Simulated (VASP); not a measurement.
# Al2O3 (Corundum): structure and properties in VASP, part 2 of 3

Aim: relax Al2O3 (Corundum) with LDA, compute its properties on that cell and hold them against experiment. The start is a cell from a database of measured crystal structures.

VASP 6.6.1, plane waves and PAW; the level of theory is named at each step.

So far, least gap on mesh and path (eV): step 6 (bands along the symmetry lines (LDA)) 6.40. The relaxed cell has a = 4.734, c = 12.903 Å (conventional setting).

### 7. Total and projected DOS (LDA)

A density of states needs more k-points than a total energy, and tetrahedra (ISMEAR = -5) or a smearing that fits the mesh; LORBIT projects the states on the PAW spheres. The mesh is finer than in the run before.

INCAR

```
SYSTEM = Al2O3
PREC = Accurate
ENCUT = 520
EDIFF = 1E-06
NELM = 100
ISMEAR = -5
SIGMA = 0.05
LREAL = .FALSE.
ALGO = Normal
GGA = CA
NBANDS = 48
LORBIT = 11
LWAVE = .FALSE.
LCHARG = .FALSE.
KPAR = 8
NEDOS = 2001
```

POSCAR

```
Al2O3
1.0
    2.3670620062      1.3666238864      4.3008486415
   -2.3670620062      1.3666238864      4.3008486415
    0.0000000000     -2.7332477729      4.3008486415
Al O
4 6
Direct
    0.3519681835      0.3519681835      0.3519681835
    0.1480318165      0.1480318165      0.1480318165
    0.6480318165      0.6480318165      0.6480318165
    0.8519681835      0.8519681835      0.8519681835
    0.5557658886      0.9442341114      0.2500000000
    0.2500000000      0.5557658886      0.9442341114
    0.9442341114      0.2500000000      0.5557658886
    0.4442341114      0.0557658886      0.7500000000
    0.7500000000      0.4442341114      0.0557658886
    0.0557658886      0.7500000000      0.4442341114
```

KPOINTS

```
Automatic mesh
0
Gamma
9 9 9
0 0 0
```

PAW data sets: Al and O (LDA family, release 64).

Run with:

```bash
$ mpirun -np 8 vasp_std
```

Elapsed: 23 s, on 8 MPI ranks of Intel Xeon 6975P-C (Granite Rapids), shared host; peak memory 2.9 GiB; 2.9 min of CPU time.

This step gave:

- irreducible k-points: 85
- Fermi energy: 6.038 eV
- pressure: 0.07240 GPa

The density of states has structure finer than the step of the table below, so its rows give means over 1 eV, whole bins alone (the curve runs from -12.0 to 12.0 eV). Peaks (eV: height): total -2.4: 9.09, -1.3: 13.1, -0.8: 10.3, -0.3: 11.4; O p -1.3: 9.12, -1.0: 5.88, -0.8: 7.34, -0.3: 8.43; Al p -2.4: 0.495, 9.9: 0.491, 10.2: 0.477, 11.5: 0.497; Al s -6.2: 0.750, 9.8: 0.847, 10.6: 1.02, 11.5: 0.607; O s -5.3: 0.142, -4.0: 0.145, 9.8: 0.549, 10.2: 0.450.

States under -12.0 eV and over 12.0 eV are left out. Density of states against energy, zero at the valence-band top; means over each step; values in states/eV/cell:

```
energy (eV)   total     O p     Al p    Al s      O s
         -8       0       0        0       0        0
         -7   0.616   0.272   0.0153  0.0901  0.00462
         -6    4.51    2.07    0.179   0.494   0.0938
         -5    3.73    1.84    0.242   0.155   0.0834
         -4    4.21    2.22    0.252  0.0912   0.0955
         -3    4.13    2.41    0.221  0.0928   0.0616
         -2    6.99    4.55    0.298  0.0785   0.0430
         -1    8.51    6.00    0.174  0.0286   0.0211
          0    3.24    2.41   0.0587  0.0133  0.00363
          1       0       0        0       0        0
          2       0       0        0       0        0
          3       0       0        0       0        0
          4       0       0        0       0        0
          5       0       0        0       0        0
          6  8.2e-4  1.7e-5        0  1.9e-4   2.6e-4
          7   0.142  0.0126  0.00203  0.0284   0.0399
          8   0.414  0.0636   0.0128  0.0696   0.0967
          9    1.56   0.220    0.103   0.226    0.238
         10    4.82   0.609    0.409   0.771    0.452
         11    4.45   0.647    0.412   0.648    0.242
```

The gap on this mesh is 6.40 eV. In the top eV of the valence band the largest shares in the PAW spheres are O p 73 %; in the lowest eV of the conduction band, O s 29 %, Al s 20 % and O p 8 %. The rest lies in smaller channels or between the spheres.

### 8. Zone-centre phonons (LDA)

Zone-centre modes test whether the atoms sit at a minimum within this cell. IBRION = 8 takes the force constants from linear response, which needs tightly converged orbitals.

INCAR

```
SYSTEM = Al2O3
PREC = Accurate
ENCUT = 520
EDIFF = 1E-08
NELM = 100
ISMEAR = 0
SIGMA = 0.05
LREAL = .FALSE.
ALGO = Normal
GGA = CA
NBANDS = 34
LORBIT = 11
LWAVE = .FALSE.
LCHARG = .FALSE.
KPAR = 8
IBRION = 8
LEPSILON = .TRUE.
ISIF = 2
```

POSCAR is that of step 7.

KPOINTS

```
Automatic mesh
0
Gamma
6 6 6
0 0 0
```

Run with:

```bash
$ mpirun -np 8 vasp_std
```

Elapsed: 4.1 min, on 8 MPI ranks; peak memory 6.5 GiB.

Energies printed during the response cycles are not total energies of the cell.

This step gave:

| Item | Value |
| --- | --- |
| bands | 34 |
| irreducible k-points | 32 |
| pressure of the cell | 0.09673 GPa |
| largest force of the cell | 0.006433 eV/Å |
| Fermi energy | 6.33 eV |

Electronic dielectric tensor with local fields:

```
3.23 0.00 0.00
0.00 3.23 0.00
0.00 0.00 3.19
```

Ionic part of the static dielectric tensor:

```
5.89 0.00 0.00
0.00 5.89 0.00
0.00 0.00 7.77
```

Born effective charge (e), principal values of the symmetric part by kind of site:

```
atom  atoms with these values    low  middle   high   mean
 Al1                        4   2.91    2.94   2.94   2.93
  O5                        6  -2.20   -2.06  -1.61  -1.96
```

In full for O5:

```
-2.06  0.00  0.00
 0.00 -1.86  0.25
 0.00  0.34 -1.94
```

Lines of the infrared spectrum (strongest = 100):

```
position (cm⁻¹)  lines merged  squared mode dipole, relative
            313             1                            0.0
            374             2                            0.0
            390             2                            4.6
            398             1                             46
            420             1                            0.0
            437             2                            0.0
            441             2                             45
            447             2                            0.0
            527             1                            0.0
            577             2                            0.0
            580             2                            100
            592             1                             34
            603             1                            0.0
            635             2                             13
            646             1                            0.0
            692             1                            0.0
            752             1                            0.0
            755             2                            0.0
```

Transverse limit, no LO-TO splitting. Modes at Γ, with each element's share of the kinetic energy:

```
mode  frequency (cm⁻¹)  symmetry       IR  Al %  O %
   1              -0.2  acoustic   3.4e-8    53   47
   2              -0.2  acoustic   3.5e-8    53   47
   3              -0.1  acoustic   1.3e-7    53   47
   4             313.2       A2g        0    96    4
   5             374.4        Eg  1.9e-34     1   99
   6             374.4        Eg  1.9e-34     1   99
   7             390.4        Eu    0.078    73   27
   8             390.4        Eu    0.078    73   27
   9             397.6       A2u      1.6    33   67
  10             420.5       A1g        0    96    4
  11             437.3        Eg  7.7e-34    65   35
  12             437.3        Eg  1.7e-33    65   35
  13             440.7        Eu     0.76    39   61
  14             440.7        Eu     0.77    39   61
  15             447.5        Eg  1.7e-33    50   50
  16             447.5        Eg  7.7e-34    50   50
  17             527.0       A2g        0     2   98
  18             577.4        Eg  1.9e-34    78   22
  19             577.4        Eg  2.4e-33    78   22
  20             580.3        Eu      1.7    26   74
  21             580.3        Eu      1.7    26   74
  22             591.6       A2u      1.1    14   86
  23             602.9       A1u  6.6e-13    86   14
  24             634.9        Eu     0.21    10   90
  25             634.9        Eu     0.21    10   90
  26             646.1       A1g        0     4   96
  27             691.6       A1u  2.0e-12    14   86
  28             752.2       A2g        0     2   98
  29             754.7        Eg        0     6   94
  30             754.7        Eg  1.2e-35     6   94
```

Displacements in mode 4 (313.2 cm⁻¹), the largest set to 1:
```
Al1  0.00  0.00  1.00
Al2  0.00  0.00  1.00
Al3  0.00  0.00 -1.00
Al4  0.00  0.00 -1.00
O5   0.00  0.20 -0.02
O6  -0.18 -0.10 -0.02
O7   0.18 -0.10 -0.02
O8   0.00 -0.20  0.02
O9   0.18  0.10  0.02
O10 -0.18  0.10  0.02
```

Displacements in mode 23 (602.9 cm⁻¹), the largest set to 1:
```
Al1  0.00  0.00 -1.00
Al2  0.00  0.00  1.00
Al3  0.00  0.00 -1.00
Al4  0.00  0.00  1.00
O5  -0.42  0.00  0.00
O6   0.21 -0.36  0.00
O7   0.21  0.36  0.00
O8  -0.42  0.00  0.00
O9   0.21 -0.36  0.00
O10  0.21  0.36  0.00
```

The Born charges sum to zero; the printed set may have that rule imposed, so this is no test. By the characters of their eigenvectors the optical modes sort into (cm⁻¹) Raman active: Eg 374, A1g 420, Eg 437, Eg 447, Eg 577, A1g 646, Eg 755; infrared active: Eu 390, A2u 398, Eu 441, Eu 580, A2u 592, Eu 635; silent: A2g 313, A2g 527, A1u 603, A1u 692, A2g 752. With a centre of inversion no mode is active in both.

### 9. Elastic tensor by finite strains (LDA)

IBRION = 6 with ISIF = 3 strains the cell both ways at fixed fractional positions, and adds the ions' share afterwards from the force constants. Stress converges slowly with the basis, so the cutoff is raised.

INCAR

```
SYSTEM = Al2O3
PREC = Accurate
ENCUT = 560
EDIFF = 1E-07
NELM = 100
ISMEAR = 0
SIGMA = 0.05
LREAL = .FALSE.
ALGO = Normal
GGA = CA
NBANDS = 34
LORBIT = 11
LWAVE = .FALSE.
LCHARG = .FALSE.
KPAR = 8
IBRION = 6
NFREE = 2
POTIM = 0.015
ISIF = 3
NSW = 1
```

POSCAR is that of step 8.

KPOINTS is that of step 8.

Run with:

```bash
$ mpirun -np 8 vasp_std
```

Wall time 4.9 min (8 MPI ranks); peak memory 4.7 GiB.

The last energy, forces, stress and levels in OUTCAR belong to the last displaced cell, not to the cell of POSCAR.

This step gave:

| Quantity | Value |
| --- | --- |
| pressure of the cell | -0.07506 GPa |
| largest force of the cell | 0.006314 eV/Å |
| mechanically stable | yes |
| bulk modulus (Voigt) | 257.3 GPa |
| shear modulus (Voigt) | 164.9 GPa |
| bulk modulus (Hill) | 257.1 GPa |
| shear modulus (Hill) | 163.5 GPa |
| Young's modulus | 404.7 GPa |
| Poisson's ratio | 0.2377 |

Elastic constants with relaxed ions, Voigt order xx yy zz yz xz xy (GPa):

```
493.8 163.9 127.7  18.3   0.0   0.0
163.9 493.8 127.7 -18.3   0.0   0.0
127.7 127.7 489.5   0.0   0.0   0.0
 18.3 -18.3   0.0 153.4   0.0   0.0
  0.0   0.0   0.0   0.0 153.4  18.3
  0.0   0.0   0.0   0.0  18.3 164.9
```

Elastic constants with clamped ions, Voigt order xx yy zz yz xz xy (GPa):

```
534.3 146.5 112.4   6.9   0.0   0.0
146.5 534.3 112.4  -6.9   0.0   0.0
112.4 112.4 512.7   0.0   0.0   0.0
  6.9  -6.9   0.0 168.4   0.0   0.0
  0.0   0.0   0.0   0.0 168.4   6.9
  0.0   0.0   0.0   0.0   6.9 193.9
```

B/G is 1.57, which by Pugh's rule of thumb (1.75, made for nearly isotropic solids) points to a brittle solid. With the density of 4.06 g/cm³ the Hill moduli give sound speeds of 10.82 km/s (longitudinal) and 6.35 km/s (transverse), and from their mean a Debye temperature of 1033 K.

### 10. Dielectric tensor and Born charges (LDA)

The response to a static field gives the electronic dielectric tensor and the Born charges. It needs tightly converged orbitals, hence the small EDIFF.

INCAR

```
SYSTEM = Al2O3
PREC = Accurate
ENCUT = 520
EDIFF = 1E-08
NELM = 100
ISMEAR = 0
SIGMA = 0.01
LREAL = .FALSE.
ALGO = Normal
GGA = CA
NBANDS = 34
LORBIT = 11
LWAVE = .FALSE.
LCHARG = .FALSE.
KPAR = 8
LEPSILON = .TRUE.
```

POSCAR is that of step 9.

KPOINTS

```
Automatic mesh
0
Gamma
7 7 7
0 0 0
```

Run with:

```bash
$ mpirun -np 8 vasp_std
```

Run time: 1.9 min. Hardware: 8 MPI ranks; peak memory 5.7 GiB; 15 min of CPU time.

Numbers from this step:

| Quantity | Value |
| --- | --- |
| irreducible k-points | 44 |
| Fermi energy | 6.111 eV |
| pressure | 0.09646 GPa |

Electronic dielectric tensor with local fields:

```
3.23 0.00 0.00
0.00 3.23 0.00
0.00 0.00 3.19
```

Born effective charge (e), principal values of the symmetric part by kind of site:

```
atom  atoms with these values    low  middle   high   mean
 Al1                        4   2.91    2.94   2.94   2.93
  O5                        6  -2.20   -2.06  -1.61  -1.96
```

In full for O5:

```
-2.06  0.00  0.00
 0.00 -1.86  0.25
 0.00  0.34 -1.94
```

The Born charges sum to zero; the printed set may have that rule imposed, so this is no test. The mean dielectric constant is 3.220 here and 3.220 on the 6×6×6 mesh of an earlier step, a measure of its convergence. Born charges and mode vectors give each infrared mode its dipole; summed over the modes, dipole squared over frequency squared adds 6.51 to the electronic 3.22, for a mean static constant of 9.73. The mean Born charge of O, -1.96 e, lies near its nominal -2, though a dynamic charge doesn't by itself measure how ionic a bond is.

### 11. Independent-particle dielectric function (LDA)

LOPTICS sums transitions from filled to empty bands. The mesh is finer than in the run before. NBANDS is raised for it.

INCAR

```
SYSTEM = Al2O3
PREC = Accurate
ENCUT = 520
EDIFF = 1E-06
NELM = 100
ISMEAR = 0
SIGMA = 0.05
LREAL = .FALSE.
ALGO = Normal
GGA = CA
NBANDS = 104
LORBIT = 11
LWAVE = .FALSE.
LCHARG = .FALSE.
KPAR = 8
LOPTICS = .TRUE.
NEDOS = 1500
CSHIFT = 0.1
```

POSCAR is that of step 10.

KPOINTS

```
Automatic mesh
0
Gamma
9 9 9
0 0 0
```

Run with:

```bash
$ mpirun -np 8 vasp_std
```

It took 54 s on 8 MPI ranks; peak memory 6.7 GiB; 7.1 min of CPU time.

These are independent-particle spectra without excitons or local fields. Their onset and peaks carry the functional's gap error, and fine structure and low peaks depend on the mesh and on CSHIFT.

Numbers from this step:

- bands: 104
- irreducible k-points: 85
- Fermi energy: 6.245 eV
- pressure: 0.08154 GPa

The imaginary dielectric function has structure finer than the step of the table below, so its rows give means over 1 eV, whole bins alone (the curve runs from 0 to 25.0 eV). Peaks (eV: height): xx 11.4: 6.06; zz 11.2: 5.03, 15.9: 5.84.

Table of imaginary dielectric function by photon energy; means over each step:

```
photon energy (eV)       xx       zz
                 1  0.00304  0.00291
                 2  0.00641  0.00614
                 3   0.0106   0.0102
                 4   0.0166   0.0159
                 5   0.0271   0.0260
                 6   0.0762   0.0760
                 7    0.555    0.542
                 8    0.891    0.880
                 9     1.43     1.28
                10     3.01     2.91
                11     5.34     4.62
                12     5.34     4.26
                13     4.32     4.37
                14     3.94     4.44
                15     4.03     4.59
                16     4.17     5.18
                17     3.60     3.52
                18     2.99     2.74
                19     2.08     1.99
                20     1.44     1.27
                21     1.06     1.07
                22    0.793    0.763
                23    0.645    0.671
                24    0.548    0.578
```

Real dielectric function against photon energy:

```
photon energy (eV)       xx       zz
               0.0     3.33     3.28
               0.5     3.34     3.29
               1.0     3.35     3.30
               1.5     3.37     3.32
               2.0     3.39     3.34
               2.5     3.43     3.38
               3.0     3.48     3.42
               3.5     3.54     3.48
               4.0     3.61     3.55
               4.5     3.70     3.64
               5.0     3.82     3.75
               5.5     3.97     3.90
               6.0     4.19     4.11
               6.5     4.55     4.45
               7.0     4.71     4.46
               7.5     4.56     4.41
               8.0     4.86     4.90
               8.5     5.20     4.86
               9.0     5.31     5.07
               9.5     6.01     5.78
              10.0     5.84     6.28
              10.5     6.04     5.37
              11.0     5.06     4.62
              11.5     3.17     3.39
              12.0     2.62     2.68
              12.5     1.60     2.92
              13.0     1.01     2.59
              13.5     1.49     2.23
              14.0     1.54     1.74
              14.5     1.29     1.63
              15.0     1.12     1.53
              15.5    0.782     1.44
              16.0    0.473   -0.596
              16.5   -0.196   -0.943
              17.0   -0.574    -1.18
              17.5   -0.798    -1.18
              18.0   -0.851    -1.00
              18.5    -1.32    -1.31
              19.0    -1.30    -1.42
              19.5    -1.11    -1.22
              20.0   -0.949   -0.856
              20.5   -0.835   -0.742
              21.0   -0.767   -0.701
              21.5   -0.641   -0.625
              22.0   -0.491   -0.508
              22.5   -0.394   -0.303
              23.0   -0.292   -0.304
              23.5   -0.182   -0.150
              24.0   -0.170   -0.143
              24.5  -0.0646  -0.0690
```

Its static limit, 3.32, stands beside 3.22 from the response with local fields; local fields, the finite band count and the meshes make the difference. The mean of ε2 over directions passes 5 % of its top at 6.62 eV, against a least direct gap of 6.40 eV on this mesh, so absorption sets in close to the direct gap.

### 12. Core-level energies (LDA)

Core levels shift with the potential at each site, so they tell like atoms on unlike sites apart.

INCAR, as its differences from that of step 11:

```diff
@@ -10,3 +10,3 @@
 GGA = CA
-NBANDS = 104
+NBANDS = 34
 LORBIT = 11
@@ -15,4 +15,2 @@
 KPAR = 8
-LOPTICS = .TRUE.
-NEDOS = 1500
-CSHIFT = 0.1
+ICORELEVEL = 1
```

POSCAR is that of step 11.

KPOINTS

```
Automatic mesh
0
Gamma
6 6 6
0 0 0
```

Run with:

```bash
$ mpirun -np 8 vasp_std
```

The job ended after 7.4 s (8 MPI ranks; peak memory 1.9 GiB; 55 s of CPU time).

These are scalar-relativistic Kohn-Sham levels of the ground state, with no core hole, so they are not binding energies.

This step gave:

```yaml
bands: 34
irreducible_k_points: 32
fermi_energy: 6.330 eV
pressure: 0.05467 GPa
```

Kohn-Sham core levels. Core levels, by row:

```
atom  shell  level below the valence-band top (eV)
 Al1     1s                                   1494
 Al1     2s                                  99.33
 Al1     2p                                  61.62
 Al2     1s                                   1494
 Al2     2s                                  99.33
 Al2     2p                                  61.62
 Al3     1s                                   1494
 Al3     2s                                  99.33
 Al3     2p                                  61.62
 Al4     1s                                   1494
 Al4     2s                                  99.33
 Al4     2p                                  61.62
  O5     1s                                  498.9
  O6     1s                                  498.9
  O7     1s                                  498.9
  O8     1s                                  498.9
  O9     1s                                  498.9
 O10     1s                                  498.9
```

Atoms of one element give levels within 0.1 eV of each other.

(Continued in part 3 of 3.)

[Lines on the potential files, build, host, timing and source positions are cut from VASP's logs without a mark.]

[Logs are printed without paths, hosts, clocks, repeated set-up lines and the standing remarks that a program may print on its own settings, such as how far it seeks lower states.]

[Hosts, paths, dates, database ids (printed as entryN), source tags and the programs' standing remarks are cut or masked in the printed files.]

[A measured line is paired with the nearest computed mode of its activity, which favours agreement.]

[In band tables of VASP the shares of atoms and orbitals are scaled to a sum of 1 inside the atoms' spheres.]
